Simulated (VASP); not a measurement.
# AlB3P4 (P1) in VASP: relaxation of cell and atoms with PBE

Aim: the relaxation of cell and atoms of AlB3P4 with PBE.

Program: VASP 6.6.1. These are calculated values, not measurements. Logs are shortened: lines on timing, memory, paths and dates and some standing lists are left out, and cuts for length are marked.

## (1) The crystal as given

The typed cell holds 8 atoms: a = 6.046 Å, b = 5.953 Å, c = 6.060 Å, α = 132.84°, β = 132.04°, γ = 70.40°.

The cell was built by a generator and needn't be a form met in nature.

## (2) Relaxation of cell and atoms, PBE

The input, INCAR:

```
ALGO = Fast
EDIFF = 1E-5
EDIFFG = -0.03
ENCUT = 520
GGA = PE
IBRION = 2
ISIF = 3
ISMEAR = 0
ISYM = 0
KPAR = 2
LASPH = T
LCHARG = F
LREAL = Auto
LWAVE = F
NELM = 80
NSW = 110
PREC = Normal
SIGMA = 0.05
```

The input, KPOINTS:

```
k-points
0
Gamma
  5 5 5
```

The input, POSCAR:

```
AlB3P4
1.0
   -2.4970147500      2.4510105700      4.9304006200
    2.3367327800     -2.4963283200      4.8725669800
    2.4691362000      2.4684497800     -4.9531980600
Al B P
1 3 4
Direct
    0.9888192700      0.9687717500      0.9955339600
    0.4916812900      0.4631841400      0.9872847800
    0.7633926600      0.2915190200      0.5170665200
    0.2540222600      0.7425406500      0.4754538900
    0.1262095400      0.5718115000      0.9888165100
    0.5640903800      0.0854807400      0.9503977100
    0.8749978100      0.8724515300      0.4557536700
    0.4058068900      0.4298119000      0.5209757400
```

Potentials or basis: VASP PAW PBE potentials, release 64 (Al, B, P).

The run is started by

```sh
$ cat potpaw_PBE.64/Al/POTCAR potpaw_PBE.64/B/POTCAR potpaw_PBE.64/P/POTCAR > POTCAR
$ mpirun -np 2 vasp_std > vasp.out
```

OUTCAR:

```text
EDIFF = 1E-5
   EDIFFG = -0.03
   ENCUT = 520
   GGA = PE
   IBRION = 2
   ISIF = 3
   ISMEAR = 0
   ISYM = 0
   LASPH = T
   LREAL = Auto
   NELM = 80
   NSW = 110
   PREC = Normal

 ion  position               nearest neighbor table
   1  0.989  0.969  0.996-   5 2.21   6 2.30   8 2.46   7 2.49
   2  0.492  0.463  0.987-   6 2.02   5 2.09   7 2.22   8 2.37
   3  0.763  0.292  0.517-   5 1.83   8 2.05   6 2.11   7 2.18
   4  0.254  0.743  0.475-   6 1.82   8 1.90   5 1.93   7 2.11
   5  0.126  0.572  0.989-   3 1.83   4 1.93   2 2.09   1 2.21
   6  0.564  0.085  0.950-   4 1.82   2 2.02   3 2.11   1 2.30   8 2.88
   7  0.875  0.872  0.456-   4 2.11   3 2.18   2 2.22   1 2.49
   8  0.406  0.430  0.521-   4 1.90   3 2.05   2 2.37   1 2.46   6 2.88

IMPORTANT INFORMATION: All symmetrisations will be switched off!
NOSYMM: (Re-)initialisation of all symmetry stuff for point group C_1.

----------------------------------------------------------------------------------------

                                     Primitive cell

  volume of cell :     115.8441

  direct lattice vectors                    reciprocal lattice vectors
    -2.497014750  2.451010570  4.930400620     0.002910133  0.203768134  0.102999499
     2.336732780 -2.496328320  4.872566980     0.209857831  0.001677927  0.105448932
     2.469136200  2.468449780 -4.953198060     0.209338380  0.204480890  0.004368043

  length of vectors
     6.045774206  5.952636739  6.060037039     0.228339261  0.234867201  0.292667169

  position of ions in fractional coordinates (direct lattice)
     0.988819270  0.968771750  0.995533960
     0.491681290  0.463184140  0.987284780
     0.763392660  0.291519020  0.517066520
     0.254022260  0.742540650  0.475453890
     0.126209540  0.571811500  0.988816510
     0.564090380  0.085480740  0.950397710
     0.874997810  0.872451530  0.455753670
     0.405806890  0.429811900  0.520975740

  ion indices of the primitive-cell ions
   primitive index   ion index
                 1           1
                 2           2
                 3           3
                 4           4
                 5           5
                 6           6
                 7           7
                 8           8

----------------------------------------------------------------------------------------

 KPOINTS: k-points

Automatic generation of k-mesh.
 Grid dimensions read from file:
 generate k-points for:    5    5    5

 Generating k-lattice:

[... 85 lines left out ...]
   LORBIT       =      0    0 simple, 1 ext, 2 COOP (PROOUT), +10 PAW based schemes
   GGA     = PE    functional components
   LHFCALC =     F    Hartree Fock is set to
   AEXX    =    0.0000 exact exchange contribution
   IVDW    =     0    specifies the selected vdW correction
   LEPSILON=     F    determine dielectric tensor
   LRPA    =     F    only Hartree local field effects (RPA)
 conjugate gradient relaxation of ions
 non-spin polarized calculation
 RMM-DIIS sequential band-by-band and
 Gauss-broadening in eV      SIGMA  =   0.05
  energy-cutoff  :      520.00
  volume of cell :      115.84
 maximum number of plane-waves:      3141
   NGX = 23   NGY = 23   NGZ = 23

--------------------------------------- Ionic step        1  -------------------------------------------

 number of electron      32.0000000 magnetization

 Free energy of the ion-electron system (eV)
  ---------------------------------------------------
  ext. energy  EPLUGINS =         0.00000000
  ---------------------------------------------------
  free energy    TOTEN  =       -45.03373745 eV

  energy without entropy =      -45.03317218  energy(sigma->0) =      -45.03345481

------------------------ aborting loop because EDIFF is reached ----------------------------------------

  FORCE on cell =-STRESS in cart. coord.  units (eV):
  Direction    XX          YY          ZZ          XY          YZ          ZX
  --------------------------------------------------------------------------------------
  -------------------------------------------------------------------------------------
  Total        0.2854427     -0.5217394     -2.4169408      0.9531221      0.2869600      4.1018847
  in kB        3.9478047     -7.2158973    -33.4274121     13.1821213      3.9687892     56.7309671
  external PRESSURE =     -12.2318349 kB  Pullay stress =       0.0000000 kB
[... 107 lines left out ...]
  FREE ENERGIE OF THE ION-ELECTRON SYSTEM (eV)
  ---------------------------------------------------
  free  energy   TOTEN  =       -47.0879279984 eV

  energy  without entropy=      -47.0879279984  energy(sigma->0) =      -47.08792800

[... ionic steps 4 to 13 ...]

--------------------------------------- Ionic step       14  -------------------------------------------

 number of electron      32.0000000 magnetization

------------------------ aborting loop because EDIFF is reached ----------------------------------------
[... 79 lines left out ...]
--------------------------------------- Ionic step       16  -------------------------------------------

 number of electron      32.0000000 magnetization

 Free energy of the ion-electron system (eV)
  ---------------------------------------------------
  ext. energy  EPLUGINS =         0.00000000
  ---------------------------------------------------
  free energy    TOTEN  =       -47.60730883 eV

  energy without entropy =      -47.60730883  energy(sigma->0) =      -47.60730883

 E-fermi :   7.0113     XC(G=0): -10.3694

 val. band max:        6.7650535795   @ k =   0.0000   0.0000   0.0000
 cond. band min:       7.6969941357   @ k =   0.0000   0.0000   0.0000
 fundamental gap:      0.9319405561
 Fermi energy:         7.0113013206

 k-point     1 :       0.0000    0.0000    0.0000
  band No.  band energies     occupation
      1      -7.7871      2.00000
      2      -3.7234      2.00000
      3      -3.4517      2.00000
      4      -3.4490      2.00000
      5      -1.7449      2.00000
      6      -1.3421      2.00000
[... 565 lines left out ...]
     20      10.4799      0.00000
     21      11.0057      0.00000

 [... further k-points ...]

------------------------ aborting loop because EDIFF is reached ----------------------------------------

  FORCE on cell =-STRESS in cart. coord.  units (eV):
  Direction    XX          YY          ZZ          XY          YZ          ZX
  --------------------------------------------------------------------------------------
  -------------------------------------------------------------------------------------
  Total       -0.0075898      0.0145170      0.0265995      0.0118118      0.0185663      0.0090349
  in kB       -0.1101247      0.2106351      0.3859470      0.1713834      0.2693894      0.1310930
  external PRESSURE =       0.1621525 kB  Pullay stress =       0.0000000 kB
[... 23 lines left out ...]
  FREE ENERGIE OF THE ION-ELECTRON SYSTEM (eV)
  ---------------------------------------------------
  free  energy   TOTEN  =       -47.6073088292 eV

  energy  without entropy=      -47.6073088292  energy(sigma->0) =      -47.60730883

 reached required accuracy - stopping structural energy minimisation
```

OSZICAR:

```text
N       E                     dE             d eps       ncg     rms          rms(c)
DAV:   1     0.103507619486E+03    0.10351E+03   -0.13359E+04  2646   0.129E+03
DAV:   2    -0.382396467286E+02   -0.14175E+03   -0.13505E+03  3456   0.206E+02
DAV:   3    -0.465283820773E+02   -0.82887E+01   -0.80902E+01  3466   0.499E+01
[... 114 lines left out ...]
  15 F= -.47607120E+02 E0= -.47607120E+02  d E =-.692794E-03
       N       E                     dE             d eps       ncg     rms          rms(c)
DAV:   1    -0.476072764939E+02   -0.15712E-03   -0.11617E-02  2761   0.662E-01    0.581E-02
RMM:   2    -0.476073049920E+02   -0.28498E-04   -0.47494E-04  2646   0.144E-01    0.188E-02
RMM:   3    -0.476073088292E+02   -0.38371E-05   -0.86810E-05  2675   0.622E-02
  16 F= -.47607309E+02 E0= -.47607309E+02  d E =-.188494E-03
```

CONTCAR:

```text
AlB3P4
   1.00000000000000
    -2.4039399490075324    2.4025635151934721    4.7780522597734585
     2.4047380064252386   -2.4036423107567710    4.7772634535987821
     2.4037996340222669    2.4039268332625672   -4.7783544032491951
  Al              B               P
     1     3     4
Direct
     0.9963941179288504    0.9907466471871686    0.9864824118413110
     0.4959937713513715    0.4906509197925425    0.9863321008827260
     0.7459740783460725    0.2405707218208293    0.4863447289373528
     0.2462075849004338    0.7407772070324036    0.4864734699428080
     0.1387238130874346    0.5787025966942319    0.9862488371113154
     0.5844684821449663    0.1334771397517130    0.9865042597693577
     0.8534728130588023    0.8480022651799370    0.4319656928712929
     0.4077854391820703    0.4026437325411842    0.5409312786438341

  0.00000000E+00  0.00000000E+00  0.00000000E+00
  0.00000000E+00  0.00000000E+00  0.00000000E+00
  0.00000000E+00  0.00000000E+00  0.00000000E+00
  0.00000000E+00  0.00000000E+00  0.00000000E+00
  0.00000000E+00  0.00000000E+00  0.00000000E+00
  0.00000000E+00  0.00000000E+00  0.00000000E+00
  0.00000000E+00  0.00000000E+00  0.00000000E+00
  0.00000000E+00  0.00000000E+00  0.00000000E+00
```

It took 9.6 min on 2 MPI ranks of AMD EPYC 7R13 (Zen 3), shared host; peak memory 0.24 GiB.

What came out:

* Free energy: -47.6073 eV
* Relaxed volume: 13.80 Å³/atom
* Relaxed cell: a = 5.864 Å, b = 5.864 Å, c = 5.864 Å, α = 131.59°, β = 131.61°, γ = 70.86°
* Space group after relaxing (to 0.05 Å): I-42m (No. 121)
* Energy gained by relaxing: 321.7 meV/atom
* Ionic steps: 16
* Pressure after relaxing: 0.0 GPa
* Largest force after relaxing: 0.024 eV/Å
* Band gap on the k mesh: 0.93 eV, direct

Forces in eV/Å, atoms in the order of the input:
```
Al   0.001 -0.008 -0.023
B   -0.002  0.004  0.005
B   -0.001 -0.004  0.009
B   -0.002 -0.005  0.001
P    0.012 -0.006  0.005
P   -0.007  0.010  0.003
P   -0.004 -0.005 -0.006
P    0.002  0.014  0.007
```

Step by step:
```tsv
step	energy change (eV)	largest force (eV/Å)	pressure (GPa)	volume (Å³)
1	0.0000	4.5997	-1.22	115.84
2	-2.0381	2.1690	-2.30	113.92
3	-2.0542	1.9767	-2.74	114.09
4	-2.4243	1.2624	1.47	109.78
5	-2.4616	0.8930	0.13	110.74
6	-2.5511	0.3440	-0.06	110.50
7	-2.5520	0.2993	-0.07	110.52
8	-2.5651	0.1775	-0.03	110.41
9	-2.5653	0.2126	-0.03	110.40
10	-2.5701	0.1190	0.11	110.33
11	-2.5712	0.1037	0.18	110.28
12	-2.5727	0.0507	-0.09	110.52
13	-2.5727	0.0475	-0.08	110.51
14	-2.5733	0.0385	-0.03	110.47
15	-2.5734	0.0365	-0.01	110.45
16	-2.5736	0.0244	0.02	110.42
```

Final structure:
```
Al B P
1.0
    -2.40394    2.40256    4.77805
     2.40474   -2.40364    4.77726
     2.40380    2.40393   -4.77835
Al B P
1 3 4
Direct
  0.99639 0.99075 0.98648
  0.49599 0.49065 0.98633
  0.74597 0.24057 0.48634
  0.24621 0.74078 0.48647
  0.13872 0.57870 0.98625
  0.58447 0.13348 0.98650
  0.85347 0.84800 0.43197
  0.40779 0.40264 0.54093
```

Caveat: an odd mesh through Γ misses points on the zone boundary, where band edges often lie.

A second look at the settings:

There is a warning in the output of the VASP run above:

```
You have a (more or less) 'small supercell' and for smaller cells
it is recommended to use the reciprocal-space projection scheme!
The real-space optimization is not efficient for small cells and it
is also less accurate ...
Therefore, set LREAL=.FALSE. in the INCAR file.
```

LREAL = Auto evaluates the projectors on a real-space grid. That approximation is meant to save time in large cells, and LREAL = .FALSE. avoids its error.

The run was repeated with this line in the INCAR, all else as before:

```
LREAL = .FALSE.
```

The warning no longer appears.

|  | first run | second run |
| --- | --- | --- |
| energy per atom, σ → 0 (eV) | -5.9509 | -5.9506 |
| relaxed volume per atom (Å³) | 13.80 | 13.80 |
| relaxed length of the first cell vector (Å) | 5.864 | 5.863 |
| relaxed length of the second cell vector (Å) | 5.864 | 5.864 |
| relaxed length of the third cell vector (Å) | 5.864 | 5.864 |
| gap on the k mesh (eV) | 0.93 | 0.93 |

Here the values hardly move, which could only be known by checking.

Both runs used VASP 6.6.1, the later one in a build with local bug fixes. The second took 6.5 min on one core of an Intel Xeon 6975P-C, on a shared host.
